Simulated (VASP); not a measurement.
# MnB: structure and properties in VASP, part 5 of 6

Aim: relax MnB, then compute properties on the relaxed cell. Left out of this account: 1 further run (core levels: core levels are not valid at this level). The start is a cell from a database of measured crystal structures.

VASP 6.6.1; r2SCAN, spin-polarised from a ferromagnetic start; plane waves and PAW (Mn_pv, B).

Still holding for the runs below: The magnetic state follows from one typed start and may not be the lowest. The k-mesh is coarse for a metal.

So far, moment of the cell, from the last line of the log (μB): step 2 (full relaxation (r2SCAN)) 8.36; step 3 (second relaxation) 8.36; step 6 (total and projected DOS (r2SCAN)) 8.27; step 7 (optical spectrum (r2SCAN)) 8.36.

## Step 8: Volume scan with r2SCAN

An equation of state needs energies on both sides of the minimum, all on one mesh and cutoff.

File INCAR:

```
SYSTEM = MnB
PREC = Accurate
ENCUT = 420
EDIFF = 1E-06
NELM = 100
ISMEAR = 0
SIGMA = 0.05
LREAL = .FALSE.
ALGO = Normal
METAGGA = R2SCAN
LASPH = .TRUE.
NBANDS = 49
ISPIN = 2
MAGMOM = 2.275 2.275 2.275 2.275 -0.147 -0.147 -0.147 -0.147
LMAXMIX = 4
LORBIT = 11
LWAVE = .FALSE.
LCHARG = .FALSE.
KPAR = 4
ISIF = 2
```

File POSCAR:

```
MnB
1.0
    5.3735141923      0.0000000000      0.0000000000
    0.0000000000      2.8949649950      0.0000000000
    0.0000000000      0.0000000000      4.0177464801
Mn B
4 4
Direct
    0.1750588783      0.2500000000      0.1222816721
    0.3249411217      0.7500000000      0.6222816721
    0.6750588783      0.2500000000      0.3777183279
    0.8249411217      0.7500000000      0.8777183279
    0.0339679626      0.2500000000      0.6163644361
    0.4660320374      0.7500000000      0.1163644361
    0.5339679626      0.2500000000      0.8836355639
    0.9660320374      0.7500000000      0.3836355639
```

File KPOINTS:

```
Automatic mesh
0
Gamma
4 7 5
0 0 0
```

PAW data sets: Mn_pv and B (PBE family, release 64).

Launch:

```
> mpirun -np 4 vasp_std
```

Output:

```text
[... set-up lines as in an earlier step ...]
 entering main loop
       N       E                     dE             d eps       ncg     rms          rms(c)
DAV:   1     0.704018888814E+03    0.70402E+03   -0.30091E+04  7120   0.152E+03
DAV:   2    -0.593054946565E+02   -0.76332E+03   -0.71418E+03  7056   0.478E+02
DAV:   3    -0.115677946458E+03   -0.56372E+02   -0.54535E+02  7732   0.144E+02
[... 3 lines left out ...]
DAV:   7    -0.918397419339E+02    0.45307E+01   -0.26967E+01  7741   0.468E+01    0.123E+01
DAV:   8    -0.921144424944E+02   -0.27470E+00   -0.11957E+00  7601   0.493E+00    0.628E+00
DAV:   9    -0.920613287176E+02    0.53114E-01   -0.19594E-01  8355   0.345E+00    0.160E+00
DAV:  10    -0.920797624359E+02   -0.18434E-01   -0.54824E-02  7467   0.142E+00    0.968E-01
DAV:  11    -0.920821554230E+02   -0.23930E-02   -0.82996E-03  7953   0.523E-01    0.238E-01
DAV:  12    -0.920822482109E+02   -0.92788E-04   -0.12285E-03  7772   0.196E-01    0.888E-02
DAV:  13    -0.920823077158E+02   -0.59505E-04   -0.11174E-04  7949   0.554E-02    0.341E-02
DAV:  14    -0.920822823356E+02    0.25380E-04   -0.14533E-05  7166   0.225E-02    0.166E-02
DAV:  15    -0.920822834509E+02   -0.11153E-05   -0.35885E-06  6897   0.120E-02    0.511E-03
DAV:  16    -0.920822836028E+02   -0.15192E-06   -0.74449E-07  3899   0.492E-03
   1 F= -.92082284E+02 E0= -.92081212E+02  d E =-.214340E-02  mag=     8.1131
```

Elapsed: 3.1 min, on 4 MPI ranks of AMD EPYC 7R43, shared host; peak memory 0.87 GiB.

From OUTCAR (step 8):

```text
   k-points           NKPTS =     36   k-points in BZ     NKDIM =     36   number of bands    NBANDS=     49

   ENCUT  =  420.0 eV  30.87 Ry    5.56 a.u.   8.98  4.84  6.71*2*pi/ulx,y,z

   NELECT =      64.0000    total number of electrons

 E-fermi :  10.7779

 spin component 1
 k-point     1 :       0.0000    0.0000    0.0000
  band No.  band energies     occupation
    ...
     31       8.8157      1.00000
     32       9.2666      1.00000
     33       9.3655      1.00000
     34       9.5227      1.00000
     35      10.0500      1.00000
     36      10.8047      0.22492
     37      10.8188      0.12364
     38      10.9668      0.00000
     39      13.7519      0.00000
     40      14.3661      0.00000
    ...

 k-point     2 :       0.2500    0.0000    0.0000
  band No.  band energies     occupation
    ...
     32       9.1859      1.00000
     33       9.4410      1.00000
     34       9.5511      1.00000
     35      10.2771      1.00000
     36      10.6229      0.99999
     37      10.9956      0.00000
     38      11.6960      0.00000
     39      13.8888      0.00000
     40      14.0906      0.00000
     41      14.1734      0.00000
    ...

  Total        6.6559292      7.9604322      8.0244347      0.0000000      0.0000000      0.0000000
  in kB      170.6220008    204.0623961    205.7030759      0.0000000      0.0000000      0.0000000
  external PRESSURE =     193.4624909 kB  Pullay stress =       0.0000000 kB

 POSITION                                       TOTAL-FORCE (eV/Angst)
 -----------------------------------------------------------------------------------
      0.94068      0.72374      0.49130        -0.052626      0.000000     -0.033312
      1.74608      2.17122      2.50017         0.052626      0.000000     -0.033312
      3.62744      0.72374      1.51758        -0.052626      0.000000      0.033312
      4.43283      2.17122      3.52645         0.052626     -0.000000      0.033312
      0.18253      0.72374      2.47640         0.049295     -0.000000      0.123884
      2.50423      2.17122      0.46752        -0.049295      0.000000      0.123884
      2.86928      0.72374      3.55022         0.049295      0.000000     -0.123884
      5.19099      2.17122      1.54135        -0.049295      0.000000     -0.123884
 -----------------------------------------------------------------------------------
    total drift:                                0.000000      0.000000     -0.000000

  FREE ENERGIE OF THE ION-ELECTRON SYSTEM (eV)
  ---------------------------------------------------
  free  energy   TOTEN  =       -92.0822836028 eV

  energy  without entropy=      -92.0801402073  energy(sigma->0) =      -92.08121191

 magnetization (x)
# of ion       s       p       d       tot
------------------------------------------
    1        0.004   0.002   2.178   2.184
    2        0.004   0.002   2.178   2.184
    3        0.004   0.002   2.178   2.184
    4        0.004   0.002   2.178   2.184
    5       -0.027  -0.103   0.000  -0.130
    6       -0.027  -0.103   0.000  -0.130
    7       -0.027  -0.103   0.000  -0.130
    8       -0.027  -0.103   0.000  -0.130
--------------------------------------------------
tot         -0.092  -0.402   8.711   8.217

[... 3 parts as in an earlier step ...]

[... 17 further parts left out ...]
```

The scan keeps the cell's shape and the fractional positions fixed.

This step gave:

* bands: 49
* irreducible k-points: 36
* free energy (TOTEN): -92.0823 eV
* energy at zero smearing: -92.0812 eV
* Fermi energy: 10.78 eV
* pressure: 19.35 GPa
* moment of the cell, from the last line of the log: 8.113 μB

Spin moment in the PAW sphere by atom:

```
atom  spin moment in the PAW sphere (μB)
 Mn1                                2.18
 Mn2                                2.18
 Mn3                                2.18
 Mn4                                2.18
  B5                               -0.13
  B6                               -0.13
  B7                               -0.13
  B8                               -0.13
```

Force by atom:

```
atom  x (eV/Å)  y (eV/Å)  z (eV/Å)   size
 Mn1    -0.053     0.000    -0.033  0.062
 Mn2     0.053     0.000    -0.033  0.062
 Mn3    -0.053     0.000     0.033  0.062
 Mn4     0.053     0.000     0.033  0.062
  B5     0.049     0.000     0.124  0.133
  B6    -0.049     0.000     0.124  0.133
  B7     0.049     0.000    -0.124  0.133
  B8    -0.049     0.000    -0.124  0.133
```

The pressure here is 19.35 GPa.

## Step 9: Volume scan with r2SCAN (run 2)

INCAR is that of step 8.

POSCAR, as its differences from that of step 8:

```diff
@@ -2,5 +2,5 @@
 1.0
-    5.3735141923      0.0000000000      0.0000000000
-    0.0000000000      2.8949649950      0.0000000000
-    0.0000000000      0.0000000000      4.0177464801
+    5.4113570884      0.0000000000      0.0000000000
+    0.0000000000      2.9153527442      0.0000000000
+    0.0000000000      0.0000000000      4.0460414016
 Mn B
```

KPOINTS is that of step 8.

Launch:

```
> mpirun -np 4 vasp_std
```

Output:

```text
[... set-up lines as in an earlier step ...]
 entering main loop
       N       E                     dE             d eps       ncg     rms          rms(c)
DAV:   1     0.706652362103E+03    0.70665E+03   -0.30155E+04  7176   0.152E+03
DAV:   2    -0.584813538732E+02   -0.76513E+03   -0.71505E+03  7056   0.476E+02
DAV:   3    -0.115639045355E+03   -0.57158E+02   -0.55247E+02  7740   0.144E+02
[... 11 lines left out ...]
DAV:  15    -0.922207176587E+02   -0.18918E-05   -0.42383E-06  7187   0.114E-02    0.457E-03
DAV:  16    -0.922207214759E+02   -0.38173E-05   -0.48925E-07  3926   0.398E-03    0.183E-03
DAV:  17    -0.922207222077E+02   -0.73180E-06   -0.10441E-07  3644   0.194E-03
   1 F= -.92220722E+02 E0= -.92220031E+02  d E =-.138196E-02  mag=     8.1847
```

Elapsed: 3.2 min, on 4 MPI ranks; peak memory 0.87 GiB; 11 min of CPU time.

OUTCAR, selected parts (step 9):

```text
   ENCUT  =  420.0 eV  30.87 Ry    5.56 a.u.   9.04  4.87  6.76*2*pi/ulx,y,z

   NELECT =      64.0000    total number of electrons

 E-fermi :  10.5067

 spin component 1
 k-point     1 :       0.0000    0.0000    0.0000
  band No.  band energies     occupation
    ...
     33       9.0711      1.00000
     34       9.2295      1.00000
     35       9.7388      1.00000
     36      10.4720      0.83663
     37      10.4862      0.71871
     38      10.6402      0.00008
     39      13.3707      0.00000
     40      13.9521      0.00000
     41      14.1206      0.00000
     42      14.4240      0.00000
    ...

 k-point     2 :       0.2500    0.0000    0.0000
  band No.  band energies     occupation
    ...
     32       8.8965      1.00000
     33       9.1441      1.00000
     34       9.2635      1.00000
     35       9.9614      1.00000
     36      10.2984      1.00000
     37      10.6531      0.00002
     38      11.3572      0.00000
     39      13.5034      0.00000
     40      13.7148      0.00000
     41      13.7824      0.00000
    ...

  Total        4.1553715      5.1101331      5.1516477      0.0000000      0.0000000      0.0000000
  in kB      104.3020436    128.2670689    129.3091061      0.0000000      0.0000000      0.0000000
  external PRESSURE =     120.6260729 kB  Pullay stress =       0.0000000 kB

 POSITION                                       TOTAL-FORCE (eV/Angst)
 -----------------------------------------------------------------------------------
      0.94731      0.72884      0.49476        -0.020866      0.000000     -0.009658
      1.75837      2.18651      2.51778         0.020866     -0.000000     -0.009658
      3.65298      0.72884      1.52826        -0.020866      0.000000      0.009658
      4.46405      2.18651      3.55128         0.020866     -0.000000      0.009658
      0.18381      0.72884      2.49384         0.024530      0.000000      0.079480
      2.52187      2.18651      0.47082        -0.024530      0.000000      0.079480
      2.88949      0.72884      3.57523         0.024530      0.000000     -0.079480
      5.22754      2.18651      1.55221        -0.024530      0.000000     -0.079480
 -----------------------------------------------------------------------------------
    total drift:                                0.000000      0.000000     -0.000000

  FREE ENERGIE OF THE ION-ELECTRON SYSTEM (eV)
  ---------------------------------------------------
  free  energy   TOTEN  =       -92.2207222077 eV

  energy  without entropy=      -92.2193402434  energy(sigma->0) =      -92.22003123

 magnetization (x)
# of ion       s       p       d       tot
------------------------------------------
    1        0.004   0.001   2.207   2.212
    2        0.004   0.001   2.207   2.212
    3        0.004   0.001   2.207   2.212
    4        0.004   0.001   2.207   2.212
    5       -0.028  -0.107   0.000  -0.136
    6       -0.028  -0.107   0.000  -0.136
    7       -0.028  -0.107   0.000  -0.136
    8       -0.028  -0.107   0.000  -0.136
--------------------------------------------------
tot         -0.097  -0.424   8.827   8.306

[... 5 parts as in an earlier step ...]

[... 16 further parts left out ...]
```

Numbers from this step:

```yaml
scf_cycles: 17
free_energy_toten: -92.2207 eV
energy_at_zero_smearing: -92.2200 eV
fermi_energy: 10.51 eV
pressure: 12.06 GPa
moment_of_the_cell_from_the_last_line_of_the_log: 8.185 μB
```

Force by atom:

```
atom  x (eV/Å)  y (eV/Å)  z (eV/Å)    size
 Mn1   -0.0209    0.0000   -0.0097  0.0230
 Mn2    0.0209    0.0000   -0.0097  0.0230
 Mn3   -0.0209    0.0000    0.0097  0.0230
 Mn4    0.0209    0.0000    0.0097  0.0230
  B5    0.0245    0.0000    0.0795  0.0832
  B6   -0.0245    0.0000    0.0795  0.0832
  B7    0.0245    0.0000   -0.0795  0.0832
  B8   -0.0245    0.0000   -0.0795  0.0832
```

The pressure falls from 19.35 to 12.06 GPa.

The run ends at a pressure of 12.06 GPa, with forces up to 0.083 eV/Å.

## Step 10: Volume scan with r2SCAN (run 3)

INCAR is that of step 9.

POSCAR, as its differences from that of step 9:

```diff
@@ -2,5 +2,5 @@
 1.0
-    5.4113570884      0.0000000000      0.0000000000
-    0.0000000000      2.9153527442      0.0000000000
-    0.0000000000      0.0000000000      4.0460414016
+    5.4486779718      0.0000000000      0.0000000000
+    0.0000000000      2.9354592605      0.0000000000
+    0.0000000000      0.0000000000      4.0739460172
 Mn B
```

KPOINTS is that of step 9.

Launch:

```
> mpirun -np 4 vasp_std
```

Output:

```text
[... set-up lines as in an earlier step ...]
 entering main loop
       N       E                     dE             d eps       ncg     rms          rms(c)
DAV:   1     0.700903036546E+03    0.70090E+03   -0.30282E+04  7160   0.151E+03
DAV:   2    -0.589515750908E+02   -0.75985E+03   -0.71092E+03  7064   0.473E+02
DAV:   3    -0.115610112823E+03   -0.56659E+02   -0.54739E+02  7716   0.143E+02
DAV:   4    -0.116859565333E+03   -0.12495E+01   -0.12406E+01  7923   0.211E+01
[...]
DAV:  16    -0.923022607057E+02   -0.45261E-05   -0.66879E-07  3855   0.466E-03    0.180E-03
DAV:  17    -0.923022622863E+02   -0.15807E-05   -0.10491E-07  3685   0.213E-03    0.690E-04
DAV:  18    -0.923022621309E+02    0.15541E-06   -0.20722E-08  3637   0.105E-03
   1 F= -.92302262E+02 E0= -.92301345E+02  d E =-.183338E-02  mag=     8.2504
```

Wall time 3.4 min (4 MPI ranks); peak memory 0.88 GiB.

From OUTCAR (step 10):

```text
  Total        1.8999973      2.4215428      2.4481141      0.0000000      0.0000000      0.0000000
  in kB       46.7176629     59.5415669     60.1949088      0.0000000      0.0000000      0.0000000
  external PRESSURE =      55.4847129 kB  Pullay stress =       0.0000000 kB

 POSITION                                       TOTAL-FORCE (eV/Angst)
 -----------------------------------------------------------------------------------
      0.95384      0.73386      0.49817         0.008500     -0.000000     -0.004234
      1.77050      2.20159      2.53514        -0.008500     -0.000000     -0.004234
      3.67818      0.73386      1.53880         0.008500      0.000000      0.004234
      4.49484      2.20159      3.57578        -0.008500      0.000000      0.004234
      0.18508      0.73386      2.51104         0.010874      0.000000      0.039190
      2.53926      2.20159      0.47406        -0.010874     -0.000000      0.039190
      2.90942      0.73386      3.59988         0.010874      0.000000     -0.039190
      5.26360      2.20159      1.56291        -0.010874     -0.000000     -0.039190
 -----------------------------------------------------------------------------------
    total drift:                                0.000000      0.000000     -0.000000

  FREE ENERGIE OF THE ION-ELECTRON SYSTEM (eV)
  ---------------------------------------------------
  free  energy   TOTEN  =       -92.3022621309 eV

  energy  without entropy=      -92.3004287547  energy(sigma->0) =      -92.30134544

 magnetization (x)
# of ion       s       p       d       tot
------------------------------------------
    1        0.004   0.001   2.234   2.239
    2        0.004   0.001   2.234   2.239
    3        0.004   0.001   2.234   2.239
    4        0.004   0.001   2.234   2.239
    5       -0.029  -0.112   0.000  -0.141
    6       -0.029  -0.112   0.000  -0.141
    7       -0.029  -0.112   0.000  -0.141
    8       -0.029  -0.112   0.000  -0.141
--------------------------------------------------
tot         -0.101  -0.445   8.936   8.389

[... 1 part as in an earlier step ...]

[... 2 further parts left out ...]
[key lines of the parts left out:]
E-fermi :  10.2567
```

Spin moment in the PAW sphere by atom:

```
atom  spin moment in the PAW sphere (μB)
 Mn1                                2.24
 Mn2                                2.24
 Mn3                                2.24
 Mn4                                2.24
  B5                               -0.14
  B6                               -0.14
  B7                               -0.14
  B8                               -0.14
```

The pressure falls from 12.06 to 5.55 GPa.

The run ends at a pressure of 5.55 GPa, with forces up to 0.041 eV/Å.

## Step 11: Volume scan with r2SCAN (run 4)

INCAR is that of step 10.

POSCAR, as its differences from that of step 10:

```diff
@@ -2,5 +2,5 @@
 1.0
-    5.4486779718      0.0000000000      0.0000000000
-    0.0000000000      2.9354592605      0.0000000000
-    0.0000000000      0.0000000000      4.0739460172
+    5.4854944803      0.0000000000      0.0000000000
+    0.0000000000      2.9552940464      0.0000000000
+    0.0000000000      0.0000000000      4.1014735145
 Mn B
```

KPOINTS is that of step 10.

Launch:

```
> mpirun -np 4 vasp_std
```

Output:

```text
[... set-up lines as in an earlier step ...]
 entering main loop
       N       E                     dE             d eps       ncg     rms          rms(c)
DAV:   1     0.699979225803E+03    0.69998E+03   -0.30349E+04  7184   0.150E+03
DAV:   2    -0.595655952757E+02   -0.75954E+03   -0.71166E+03  7057   0.472E+02
DAV:   3    -0.115558595274E+03   -0.55993E+02   -0.54109E+02  7714   0.142E+02
DAV:   4    -0.116790969455E+03   -0.12324E+01   -0.12239E+01  7908   0.210E+01
[...]
DAV:  16    -0.923323105898E+02   -0.40811E-05   -0.72800E-07  3793   0.504E-03    0.233E-03
DAV:  17    -0.923323136856E+02   -0.30959E-05   -0.11981E-07  3660   0.230E-03    0.901E-04
DAV:  18    -0.923323136677E+02    0.17904E-07   -0.24597E-08  3664   0.112E-03
   1 F= -.92332314E+02 E0= -.92331182E+02  d E =-.226323E-02  mag=     8.3557
```

Run time: 3.6 min. Hardware: 4 MPI ranks; peak memory 0.88 GiB.

OUTCAR, selected parts (step 11):

```text
  Total       -0.0126400      0.0234149      0.0249083      0.0000000      0.0000000      0.0000000
  in kB       -0.3045790      0.5642165      0.6002038      0.0000000      0.0000000      0.0000000
  external PRESSURE =       0.2866138 kB  Pullay stress =       0.0000000 kB

 POSITION                                       TOTAL-FORCE (eV/Angst)
 -----------------------------------------------------------------------------------
      0.96028      0.73882      0.50154         0.007768     -0.000000     -0.004688
      1.78246      2.21647      2.55227        -0.007768     -0.000000     -0.004688
      3.70303      0.73882      1.54920         0.007768      0.000000      0.004688
      4.52521      2.21647      3.59994        -0.007768     -0.000000      0.004688
      0.18633      0.73882      2.52800        -0.001381      0.000000      0.001381
      2.55642      2.21647      0.47727         0.001381     -0.000000      0.001381
      2.92908      0.73882      3.62421        -0.001381     -0.000000     -0.001381
      5.29916      2.21647      1.57347         0.001381     -0.000000     -0.001381
 -----------------------------------------------------------------------------------
    total drift:                               -0.000000     -0.000000     -0.000000

  FREE ENERGIE OF THE ION-ELECTRON SYSTEM (eV)
  ---------------------------------------------------
  free  energy   TOTEN  =       -92.3323136677 eV

  energy  without entropy=      -92.3300504388  energy(sigma->0) =      -92.33118205

[... 3 parts as in an earlier step ...]

[... 1 further part left out ...]
[key lines of the parts left out:]
E-fermi :  10.0085
```

Spin moment in the PAW sphere by atom:

```
atom  spin moment in the PAW sphere (μB)
 Mn1                                2.27
 Mn2                                2.27
 Mn3                                2.27
 Mn4                                2.27
  B5                               -0.15
  B6                               -0.15
  B7                               -0.15
  B8                               -0.15
```

The pressure falls from 5.55 to 0.03 GPa.

The run ends at a pressure of 0.03 GPa, with forces up to 0.0091 eV/Å.

## Correction: too low a cutoff for the pressure

This study has ENCUT = 420 eV for its scan of the volume. The stress converges more slowly with the cutoff than energy differences do. VASP takes it at a fixed set of plane waves, and what an incomplete set leaves out, the Pulay stress, makes the pressure too low and a relaxed cell too small. VASP doesn't warn of that. The scan shows it: its pressures should equal -dE/dV of its own energies, but lie 1.0 GPa below on average.

The scan's 7 single points are repeated at higher cutoffs. Changes from the first run's INCAR to the rerun's:

```diff
-ENCUT = 420
+ENCUT = 710
```

The runs side by side (E is the free energy, in a Birch-Murnaghan fit):

| run | ENCUT (eV) | pressure less -dE/dV (GPa) | volume at zero pressure (Å³/atom) | volume at the energy's minimum (Å³/atom) | wall time |
| --- | --- | --- | --- | --- | --- |
| first runs | 420 | -0.99 | 8.311 | 8.339 | 24 min on 4 ranks, 7 runs |
| the same again | 420 | -0.99 | 8.311 | 8.339 | 11 min on 4 ranks, 7 runs |
| test | 550 | -0.16 | 8.334 | 8.338 | 14 min on 4 ranks, 7 runs |
| rerun | 710 | -0.22 | 8.334 | 8.340 | 24 min on 4 ranks, 7 runs |

The last two rows agree within 0.003 Å³/atom and 0.06 GPa, so the tabulated values have converged to about that. The first runs were on 4 MPI ranks of AMD EPYC 7R43 (Zen 3), shared host. The later ones used another build of VASP 6.6.1, on AMD EPYC (Zen 3, Zen 4 and Zen 5) in virtual machines on shared hosts, so their times compare only roughly.

At the higher cutoff the two pressures agree within 0.22 GPa on average. The volume at zero pressure goes from 8.311 to 8.334 Å³/atom, while the volume at the energy's minimum goes from 8.339 to 8.340 Å³/atom. So pressures above at the first cutoff are too low by about 0.8 GPa, and a cell relaxed on them is too small by about 0.3 % in volume. The properties computed on that cell weren't redone in this section.

[end of part 5 of 6]

[Lines on the potential files, build, host, timing and source positions are cut from VASP's logs without a mark.]

[Logs are printed without paths, hosts, clocks, repeated set-up lines and the standing remarks that a program may print on its own settings, such as how far it seeks lower states.]

[Hosts, paths, dates, database ids (printed as entryN), source tags and the programs' standing remarks are cut or masked in the printed files.]
